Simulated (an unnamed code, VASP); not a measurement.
# Cross-check of TeWS between VASP and the unnamed code, part 2 of 2

One calculation is typed for both programs; each brings its own data sets. How far apart do they land? The cell is taken from a series of runs on this material, whose earlier steps may have relaxed, scaled, displaced or heated it; both programs get it as it stands. Other levels of theory on this material are compared in a session of their own.

VASP 6.6.1 and the unnamed code.

So far: Starting point; the unnamed code: zone-centre phonons, PBEsol.

## Step 3: VASP: zone-centre phonons, PBEsol

Level of this step: PBEsol, no spin polarisation; plane waves and PAW (W, S, Te) (VASP).

The same cell, functional and mesh now go to VASP, with its own data sets.

Lines of VASP's logs that name or quote its potential files are left out.

INCAR

```
SYSTEM = TeWS
PREC = Accurate
ENCUT = 600
EDIFF = 1E-08
NELM = 120
ISMEAR = 0
SIGMA = 0.01
LREAL = .FALSE.
ALGO = Normal
GGA = PS
NBANDS = 15
LASPH = .TRUE.
LORBIT = 11
LWAVE = .FALSE.
LCHARG = .FALSE.
ISIF = 2
LDIPOL = .TRUE.
IDIPOL = 3
DIPOL = 0.5 0.5 0.328
LVHAR = .TRUE.
IBRION = 8
GGA_COMPAT = .FALSE.
EFERMI = MIDGAP
NELMDL = -8
KPAR = 2
```

POSCAR

```
TeWS
1.0
    3.2169391628      0.0000000000      0.0000000000
   -1.6084695814      2.7859510374      0.0000000000
    0.0000000000      0.0000000000     30.4000000000
W S Te
1 1 1
Direct
    0.3333333333      0.6666666667      0.3326055287
    0.6666666667      0.3333333333      0.3824710006
    0.6666666667      0.3333333333      0.2684761022
```

KPOINTS

```
Automatic mesh
0
Gamma
9 9 1
0 0 0
```

The projector-augmented-wave data sets are W, S and Te (PBE family, release 64).

On the command line:

```sh
$ mpirun -np 2 vasp_std
```

Numbers of over 12 decimals in the logs are rounded to 6 here.

Log:

```text
[banner, memory and clock lines left out]
running    2 mpi-ranks, on    1 nodes
 distrk:  each k-point on    1 cores,    2 groups
 distr:  one band on    1 cores,    1 groups

 POSCAR found type information on POSCAR W S Te
 POSCAR found :  3 types and       3 ions
|                                                                             |
|               ----> ADVICE to this user running VASP <----                  |
|                                                                             |
|     You enforced a specific xc type in the INCAR file but a different       |
|     [... a line on the potential file left out ...]
|     I HOPE YOU KNOW WHAT YOU ARE DOING!                                     |
|                                                                             |

 LDA part: xc-table for (Slater+PW92), standard interpolation
 POSCAR, INCAR and KPOINTS ok, starting setup
 FFT: planning ... GRIDC
 FFT: planning ... GRID_SOFT
 FFT: planning ... GRID
 WAVECAR not read
 entering main loop
       N       E                     dE             d eps       ncg     rms          rms(c)
DAV:   1     0.134796405876E+03    0.13480E+03   -0.60032E+03   360   0.936E+02
DAV:   2    -0.710350824654E+01   -0.14190E+03   -0.13202E+03   606   0.161E+02
DAV:   3    -0.235803110663E+02   -0.16477E+02   -0.16333E+02   507   0.681E+01
DAV:   4    -0.239747788466E+02   -0.39447E+00   -0.39270E+00   473   0.133E+01
DAV:   5    -0.239860622196E+02   -0.11283E-01   -0.11280E-01   558   0.210E+00
DAV:   6    -0.239863244816E+02   -0.26226E-03   -0.26226E-03   497   0.268E-01
DAV:   7    -0.239863281066E+02   -0.36250E-05   -0.36249E-05   564   0.306E-02
DAV:   8    -0.239863281854E+02   -0.78780E-07   -0.78821E-07   498   0.367E-03    0.259E+01
DAV:   9    -0.230828092744E+02    0.90352E+00   -0.17890E+00   533   0.106E+01    0.121E+01
DAV:  10    -0.229339735374E+02    0.14884E+00   -0.95788E-01   472   0.667E+00    0.397E+00
DAV:  11    -0.229076676159E+02    0.26306E-01   -0.14426E-01   459   0.319E+00    0.833E-01
DAV:  12    -0.229044917027E+02    0.31759E-02   -0.15411E-02   493   0.927E-01    0.510E-01
DAV:  13    -0.229028381548E+02    0.16535E-02   -0.92299E-03   430   0.629E-01    0.203E-01
DAV:  14    -0.229027955318E+02    0.42623E-04   -0.15357E-03   451   0.274E-01    0.160E-01
[...]
DAV:  26    -0.229034883321E+02   -0.24353E-05   -0.44555E-08   392   0.585E-04    0.566E-04
DAV:  27    -0.229034897531E+02   -0.14210E-05   -0.23594E-08   361   0.543E-04    0.265E-04
DAV:  28    -0.229034902834E+02   -0.53028E-06   -0.42273E-09   336   0.270E-04    0.300E-04
DAV:  29    -0.229034904458E+02   -0.16237E-06   -0.16837E-11   341   0.109E-04    0.852E-05
DAV:  30    -0.229034905492E+02   -0.10342E-06   -0.79289E-13   292   0.899E-05    0.787E-05
DAV:  31    -0.229034905732E+02   -0.24006E-07    0.67010E-10   355   0.535E-05    0.236E-05
DAV:  32    -0.229034905843E+02   -0.11037E-07    0.77963E-10   292   0.325E-05    0.245E-05
DAV:  33    -0.229034905850E+02   -0.74760E-09    0.85157E-10   362   0.132E-05
   1 F= -.22903491E+02 E0= -.22903491E+02  d E =0.000000E+00
 Linear response reoptimize wavefunctions to high precision
DAV:   1    -0.229034905866E+02   -0.15657E-08    0.83761E-10   278   0.115E-05
DAV:   2    -0.229034905867E+02   -0.11005E-09    0.86206E-10   362   0.474E-06
DAV:   3    -0.229034905866E+02    0.76398E-10    0.84874E-10   299   0.190E-06
 Linear response DOF=           6
 Linear response progress:
  Degree of freedom:   1/  6
       N       E                     dE             d eps       ncg     rms          rms(c)
RMM:   1    -0.116765442410E+00   -0.11677E+00   -0.10606E-01  2233   0.179E+00
RMM:   2    -0.112299780311E+00    0.44657E-02   -0.34216E-03  1933   0.356E-01    0.165E-01
RMM:   3    -0.111785815672E+00    0.51396E-03   -0.32529E-04  1961   0.955E-02    0.978E-02
[...]
RMM:   4    -0.145599327728E+00    0.16385E-02   -0.19839E-03   579   0.197E-01    0.100E-01
RMM:   5    -0.145622042918E+00   -0.22715E-04   -0.25125E-04   602   0.761E-02    0.581E-02
RMM:   6    -0.145749563287E+00   -0.12752E-03   -0.67744E-05   621   0.412E-02    0.357E-02
[... 9 lines left out ...]
RMM:  16    -0.145945945611E+00    0.97994E-06    0.21859E-08   695   0.238E-04    0.301E-05
RMM:  17    -0.145944712652E+00    0.12330E-05   -0.83646E-08   686   0.165E-04    0.291E-05
RMM:  18    -0.145944359563E+00    0.35309E-06   -0.67201E-08   659   0.476E-05    0.123E-05
[...]
RMM:  11    -0.936619012445E-01   -0.97821E-07   -0.52134E-08  2268   0.179E-05    0.358E-06
RMM:  12    -0.936619166592E-01   -0.15415E-07    0.13979E-08  2264   0.737E-06    0.234E-06
RMM:  13    -0.936619047285E-01    0.11931E-07    0.69335E-09  1990   0.341E-06    0.658E-07
RMM:  14    -0.936619029127E-01    0.18158E-08    0.14161E-09  1495   0.165E-06    0.385E-07
 first order change of Fermi-energy   0.14635E-03
 force on displaced ion       2 direction 1 : -10.566  -0.001   0.000
 Linear response progress:
  Degree of freedom:   4/  6
       N       E                     dE             d eps       ncg     rms          rms(c)
RMM:   1    -0.180528036391E+00   -0.18053E+00   -0.23667E-02   975   0.237E+00
RMM:   2    -0.153488713268E+00    0.27039E-01   -0.11878E-02   609   0.708E-01    0.419E-01
RMM:   3    -0.148871037404E+00    0.46177E-02   -0.20609E-02   672   0.522E-01    0.379E-01
[... 8 lines left out ...]
RMM:  12    -0.146848354073E+00   -0.87516E-05   -0.72441E-07   662   0.131E-03    0.217E-04
RMM:  13    -0.146848834295E+00   -0.48022E-06    0.62901E-07   676   0.125E-03    0.170E-04
RMM:  14    -0.146850486348E+00   -0.16521E-05   -0.65298E-07   669   0.609E-04    0.796E-05
[...]
RMM:  18    -0.146845748395E+00    0.58969E-06   -0.20251E-07   661   0.471E-05    0.582E-06
RMM:  19    -0.146845691763E+00    0.56632E-07   -0.72409E-08   646   0.158E-05    0.432E-06
RMM:  20    -0.146845675425E+00    0.16338E-07   -0.22609E-08   602   0.109E-05    0.125E-06
RMM:  21    -0.146845720028E+00   -0.44603E-07   -0.28519E-08   590   0.482E-06    0.154E-06
RMM:  22    -0.146845813030E+00   -0.93002E-07   -0.85624E-09   567   0.398E-06    0.557E-07
RMM:  23    -0.146845891104E+00   -0.78074E-07   -0.88980E-09   504   0.268E-06    0.447E-07
RMM:  24    -0.146845921471E+00   -0.30367E-07   -0.67262E-09   487   0.237E-06    0.302E-07
RMM:  25    -0.146845928315E+00   -0.68437E-08   -0.83872E-10   428   0.180E-06    0.916E-08
 first order change of Fermi-energy  -0.21915E+01
 force on displaced ion       2 direction 3 :   0.000   0.000 -19.028
 Linear response progress:
  Degree of freedom:   5/  6
       N       E                     dE             d eps       ncg     rms          rms(c)
RMM:   1    -0.330371838806E-01   -0.33037E-01    0.14726E-03  2854   0.945E-01
RMM:   2    -0.326249860501E-01    0.41220E-03   -0.10562E-03  2047   0.224E-01    0.639E-02
RMM:   3    -0.326340896470E-01   -0.91036E-05   -0.47885E-05  2026   0.424E-02    0.380E-02
RMM:   4    -0.326488169723E-01   -0.14727E-04   -0.10300E-05  2088   0.197E-02    0.927E-03
RMM:   5    -0.326499692689E-01   -0.11523E-05   -0.69033E-07  2211   0.496E-03    0.261E-03
RMM:   6    -0.326400207216E-01    0.99485E-05   -0.15525E-07  2143   0.241E-03    0.388E-04
RMM:   7    -0.326404507982E-01   -0.43008E-06    0.21871E-10  2238   0.373E-04    0.301E-04
RMM:   8    -0.326403604736E-01    0.90325E-07    0.88927E-09  2273   0.130E-04    0.618E-05
RMM:   9    -0.326402910873E-01    0.69386E-07    0.98673E-09  2273   0.425E-05    0.217E-05
RMM:  10    -0.326402529990E-01    0.38088E-07    0.73364E-09  2302   0.145E-05    0.120E-05
RMM:  11    -0.326402370733E-01    0.15926E-07   -0.36123E-09  2294   0.625E-06    0.413E-06
RMM:  12    -0.326402332345E-01    0.38387E-08   -0.47405E-09  2110   0.234E-06    0.165E-06
 first order change of Fermi-energy  -0.22161E-04
 force on displaced ion       3 direction 1 :  -7.072  -0.001  -0.001
 Linear response progress:
  Degree of freedom:   6/  6
       N       E                     dE             d eps       ncg     rms          rms(c)
RMM:   1    -0.112140204491E+00   -0.11214E+00    0.54672E-02   986   0.168E+00
RMM:   2    -0.942814329132E-01    0.17859E-01   -0.88773E-03   621   0.607E-01    0.316E-01
RMM:   3    -0.898284822283E-01    0.44530E-02   -0.18443E-02   681   0.473E-01    0.244E-01
[... 3 lines left out ...]
RMM:   7    -0.880933226395E-01   -0.12960E-03   -0.98438E-06   630   0.170E-02    0.683E-03
RMM:   8    -0.881329384196E-01   -0.39616E-04   -0.10212E-06   641   0.480E-03    0.474E-03
RMM:   9    -0.882117910402E-01   -0.78853E-04   -0.28132E-06   629   0.621E-03    0.158E-03
RMM:  10    -0.882477395523E-01   -0.35949E-04   -0.77756E-07   642   0.287E-03    0.839E-04
RMM:  11    -0.882893280221E-01   -0.41588E-04   -0.11757E-06   645   0.308E-03    0.647E-04
RMM:  12    -0.882925039485E-01   -0.31759E-05   -0.71189E-07   687   0.170E-03    0.269E-04
RMM:  13    -0.883002117188E-01   -0.77078E-05   -0.10476E-06   670   0.121E-03    0.251E-04
RMM:  14    -0.883001963896E-01    0.15329E-07   -0.13868E-06   702   0.893E-04    0.140E-04
[...]
RMM:  18    -0.882955836884E-01    0.45700E-06   -0.18329E-07   658   0.545E-05    0.106E-05
RMM:  19    -0.882953664648E-01    0.21722E-06   -0.62400E-08   661   0.282E-05    0.578E-06
RMM:  20    -0.882953978044E-01   -0.31340E-07   -0.26148E-08   641   0.174E-05    0.276E-06
RMM:  21    -0.882954593233E-01   -0.61519E-07   -0.17961E-08   606   0.593E-06    0.273E-06
RMM:  22    -0.882955984427E-01   -0.13912E-06   -0.27508E-09   586   0.571E-06    0.120E-06
RMM:  23    -0.882956639106E-01   -0.65468E-07   -0.25612E-09   534   0.295E-06    0.123E-06
RMM:  24    -0.882957181655E-01   -0.54255E-07   -0.10829E-09   515   0.261E-06    0.364E-07
RMM:  25    -0.882957237892E-01   -0.56237E-08   -0.11274E-09   371   0.137E-06    0.255E-07
 first order change of Fermi-energy  -0.54060E+00
 force on displaced ion       3 direction 3 :  -0.000  -0.000 -15.946
 Linear response finished
```

Hardware: 2 MPI ranks of Intel Xeon Platinum 8488C (Sapphire Rapids), shared host.

OUTCAR, selected parts (step 3):

```text
ion  position               nearest neighbor table
   1  0.333  0.667  0.333-   2 2.40   2 2.40   2 2.40   3 2.69   3 2.69   3 2.69
   2  0.667  0.333  0.382-   1 2.40   1 2.40   1 2.40
   3  0.667  0.333  0.268-   1 2.69   1 2.69   1 2.69

  LATTYP: Found a hexagonal cell.
 ALAT       =     3.2169391628
 C/A-ratio  =     9.4499766584

 Subroutine GETGRP returns: Found  6 space group operations
 (whereof  6 operations were pure point group operations)

The static configuration has the point symmetry C_3v.

 Found     12 irreducible k-points:

   k-points           NKPTS =     12   k-points in BZ     NKDIM =     12   number of bands    NBANDS=     15

   dimension x,y,z NGX =    28 NGY =   28 NGZ =  250
   dimension x,y,z NGXF=    56 NGYF=   56 NGZF=  500

   ENCUT  =  600.0 eV  44.10 Ry    6.64 a.u.   6.43  6.43 60.72*2*pi/ulx,y,z

   NELECT =      18.0000    total number of electrons

 k-points in reciprocal lattice and weights: Automatic mesh
   0.00000000  0.00000000  0.00000000       0.012
   0.11111111 -0.00000000  0.00000000       0.074
   0.22222222 -0.00000000  0.00000000       0.074
   0.33333333 -0.00000000  0.00000000       0.074
   0.44444444 -0.00000000  0.00000000       0.074
   0.11111111  0.11111111  0.00000000       0.074
   0.22222222  0.11111111  0.00000000       0.148
   0.33333333  0.11111111  0.00000000       0.148
   0.44444444  0.11111111  0.00000000       0.074
   0.22222222  0.22222222  0.00000000       0.074
   0.33333333  0.22222222  0.00000000       0.148
   0.33333333  0.33333333  0.00000000       0.025

 dipolmoment           0.000000      0.000000      0.070920 electrons x Angstroem

 average (electrostatic) potential at core
       1 -47.4739       2 -93.7710       3 -96.4940

  Total        2.7137775      2.7137775     -0.0958617     -0.0000000      0.0000000     -0.0000000
  in kB       15.9586041     15.9586041     -0.5637228     -0.0000000      0.0000000     -0.0000000
  external PRESSURE =      10.4511618 kB  Pullay stress =       0.0000000 kB

  energy-cutoff  :      600.00
  volume of cell :      272.45
      direct lattice vectors                 reciprocal lattice vectors
     3.216939163  0.000000000  0.000000000     0.310854495  0.179471927  0.000000000
    -1.608469581  2.785951037  0.000000000     0.000000000  0.358943853  0.000000000
     0.000000000  0.000000000 30.400000000     0.000000000  0.000000000  0.032894737

 POSITION                                       TOTAL-FORCE (eV/Angst)
 -----------------------------------------------------------------------------------
     -0.00000      1.85730     10.11121        -0.000000      0.000000     -0.011871
      1.60847      0.92865     11.62712         0.000000      0.000000     -0.019492
      1.60847      0.92865      8.16167        -0.000000      0.000000      0.031363
 -----------------------------------------------------------------------------------
    total drift:                               -0.000000      0.000000     -0.000477

 Eigenvectors and eigenvalues of the dynamical matrix
 ----------------------------------------------------

   1 f  =   12.905550 THz    81.087963 2PiTHz  430.482818 cm-1    53.373043 meV
             X         Y         Z           dx          dy          dz
     -0.000000  1.857301 10.111208    -0.000000   -0.000000   -0.375863
      1.608470  0.928650 11.627118     0.000000    0.000000    0.924532
      1.608470  0.928650  8.161674     0.000000    0.000000    0.062984

   2 f  =    9.886703 THz    62.119989 2PiTHz  329.784923 cm-1    40.888101 meV
             X         Y         Z           dx          dy          dz
     -0.000000  1.857301 10.111208     0.438729   -0.000007    0.000000
      1.608470  0.928650 11.627118    -0.895239    0.000013   -0.000000
      1.608470  0.928650  8.161674    -0.077870    0.000001    0.000000

   3 f  =    9.886703 THz    62.119989 2PiTHz  329.784923 cm-1    40.888101 meV
             X         Y         Z           dx          dy          dz
     -0.000000  1.857301 10.111208     0.000007    0.438729    0.000000
      1.608470  0.928650 11.627118    -0.000013   -0.895239   -0.000000
      1.608470  0.928650  8.161674    -0.000001   -0.077870   -0.000000

   4 f  =    6.528774 THz    41.021500 2PiTHz  217.776475 cm-1    27.000830 meV
             X         Y         Z           dx          dy          dz
     -0.000000  1.857301 10.111208    -0.000000    0.000000    0.480370
      1.608470  0.928650 11.627118    -0.000000    0.000000    0.252512
      1.608470  0.928650  8.161674     0.000000   -0.000000   -0.839930

   5 f  =    4.561546 THz    28.661039 2PiTHz  152.156799 cm-1    18.865030 meV
             X         Y         Z           dx          dy          dz
     -0.000000  1.857301 10.111208     0.521848   -0.000009   -0.000000
      1.608470  0.928650 11.627118     0.324367   -0.000006   -0.000000
      1.608470  0.928650  8.161674    -0.788962    0.000013   -0.000000

   6 f  =    4.561546 THz    28.661039 2PiTHz  152.156799 cm-1    18.865030 meV
             X         Y         Z           dx          dy          dz
     -0.000000  1.857301 10.111208     0.000009    0.521848    0.000000
      1.608470  0.928650 11.627118     0.000006    0.324367    0.000000
      1.608470  0.928650  8.161674    -0.000013   -0.788962    0.000000

   7 f/i=    0.000188 THz     0.001184 2PiTHz    0.006287 cm-1     0.000780 meV
             X         Y         Z           dx          dy          dz
     -0.000000  1.857301 10.111208    -0.030530    0.730931   -0.000000
      1.608470  0.928650 11.627118    -0.012749    0.305239   -0.000000
      1.608470  0.928650  8.161674    -0.025435    0.608957   -0.000000

   8 f/i=    0.000188 THz     0.001184 2PiTHz    0.006287 cm-1     0.000780 meV
             X         Y         Z           dx          dy          dz
     -0.000000  1.857301 10.111208    -0.730931   -0.030530    0.000000
      1.608470  0.928650 11.627118    -0.305239   -0.012749    0.000000
      1.608470  0.928650  8.161674    -0.608957   -0.025435    0.000000

   9 f/i=    0.807825 THz     5.075713 2PiTHz   26.946137 cm-1     3.340894 meV
             X         Y         Z           dx          dy          dz
     -0.000000  1.857301 10.111208     0.000000   -0.000000   -0.792446
      1.608470  0.928650 11.627118     0.000000   -0.000000   -0.285443
      1.608470  0.928650  8.161674     0.000000   -0.000000   -0.539028

 ELASTIC MODULI CONTR FROM IONIC RELAXATION (kBar)
 Direction    XX          YY          ZZ          XY          YZ          ZX
 --------------------------------------------------------------------------------
 XX        -114.8192    -78.9909   -241.4282      0.0000     14.0207     -0.0000
 YY         -78.9909   -114.8192   -241.4282     -0.0000    -14.0207      0.0000
 ZZ        -241.4282   -241.4282   -603.6179     -0.0000     -0.0000      0.0000
 XY           0.0000     -0.0000     -0.0000    -17.9142      0.0000     13.9960
 YZ          14.0207    -14.0207     -0.0000      0.0000   -286.0246      0.0000
 ZX          -0.0000      0.0000      0.0000     13.9960      0.0000   -243.8214
 --------------------------------------------------------------------------------

 vacuum level on the upper side and lower side of the slab         3.422         1.990
```

Energies printed during the response cycles are not total energies of the cell.

## Step 4: Differences

Known differences besides the potentials themselves: fixed occupations in the unnamed code, narrow Gaussian smearing in VASP; the unnamed code cuts the interaction across the vacuum, VASP repeats the sheet with a dipole correction (LDIPOL); the data sets hold 36 valence electrons in the unnamed code (on its PAW soft_1 files) and 18 in VASP; the cutoff is 420 eV in the unnamed code and 600 eV in VASP; the unnamed code makes its cores anew for this functional, VASP keeps those of its PBE data sets. Total energies have different zeros and are not compared.

The two programs side by side:

```
                              quantity  unnamed  VASP  difference
frequency 1 of the sorted lists (cm⁻¹)     0.0  -26.9       +26.9
```

That frequency is where the two lists differ most. Here are all the zone-centre modes by rising frequency (cm⁻¹; imaginary ones negative). Three are rigid translations and should lie at zero:

| program | modes |
| --- | --- |
| unnamed code | 0.0, 0.0, 0.0, 152.2, 152.2, 218.3, 328.0, 328.0, 409.9 |
| VASP | -26.9, 0.0, 0.0, 152.2, 152.2, 217.8, 329.8, 329.8, 430.5 |

Not compared: the zone-centre modes one by one (VASP has an acoustic mode far from zero). Where the cell holds vacuum, a pressure given here is an average over it and none of the material.

## Step 5: Summary of results

| Quantity | Value |
| --- | --- |
| difference in frequency 1 of the sorted lists (zone-centre phonons, PBEsol) | 27 cm⁻¹ |

In words: The difference in frequency 1 of the sorted lists is 27 cm⁻¹ (zone-centre phonons, PBEsol). The data sets hold unlike numbers of valence electrons (36 in the unnamed code and 18 in VASP), so part of the differences may come from the potentials. What causes the difference of the zone-centre phonons, PBEsol pair stays open here. 5 further pairs of this series are not shown here. Such differences can come from data sets, numerical settings and the points named under the comparisons, not from the functional's error against experiment.

## Rerun: the dipole correction in a response run

The input of VASP's phonon run in step 3 combines linear response (IBRION = 8) with the dipole correction (LDIPOL). VASP doesn't warn of that, but in this version the combination can spoil the modes that move atoms along the normal. The modes show it: a free slab can be moved in any direction at no cost, so three of them must be zero, yet only two lie within 10 cm⁻¹ of zero.

The rerun leaves the dipole correction out. Changes to INCAR:

```diff
-LDIPOL = .TRUE.
-IDIPOL = 3
-DIPOL = 0.5 0.5 0.328
-LVHAR = .TRUE.
-KPAR = 2
+KPAR = 4
```

KPAR shares the k points among the ranks. The runs of the test:

| run | LDIPOL |
| --- | --- |
| first run | on |
| rerun | off |
| finite displacements | on |

The modes in cm⁻¹, with imaginary ones negative and each column sorted, so that a row need not be the same vibration throughout:

| no. | first run | rerun | finite displacements | unnamed code, unchanged |
| --- | --- | --- | --- | --- |
| 1 | -26.9 | 0.0 | 0.0 | 0.0 |
| 2 | 0.0 | 0.0 | 0.0 | 0.0 |
| 3 | 0.0 | 0.0 | 0.0 | 0.0 |
| 4 | 152.2 | 152.2 | 152.1 | 152.2 |
| 5 | 152.2 | 152.2 | 152.1 | 152.2 |
| 6 | 217.8 | 219.1 | 219.0 | 218.3 |
| 7 | 329.8 | 329.8 | 329.7 | 328.0 |
| 8 | 329.8 | 329.8 | 329.7 | 328.0 |
| 9 | 430.5 | 413.3 | 413.4 | 409.9 |

Finite displacements (IBRION = 6) are an independent check, and do work with the dipole correction. Row by row, the rerun and that check differ by at most 0.2 cm⁻¹. Differences are taken before rounding. The first run was on 2 MPI ranks of Intel Xeon Platinum 8488C (Sapphire Rapids), shared host. The new runs used another build of VASP 6.6.1, on 4 MPI ranks of AMD EPYC (Zen 4) in a virtual machine, shared host.

Row by row, the first run and the rerun differ most at no. 1 (-26.9 against 0.0 cm⁻¹) and no. 9 (430.5 against 413.3 cm⁻¹). Row by row, the rerun and the unnamed code differ by at most 3.5 cm⁻¹. These values supersede the first ones. Other numbers and conclusions above still rest on the first settings, and may be off too.

[Lines on the potential files, build, host, timing and source positions are cut from VASP's logs without a mark.]

[Logs are printed without paths, hosts, clocks, repeated set-up lines and the standing remarks that a program may print on its own settings, such as how far it seeks lower states.]

[Hosts, paths, dates, database ids (printed as entryN), source tags and the programs' standing remarks are cut or masked in the printed files.]

[VASP runs that did not converge can be left out without a line of their own.]
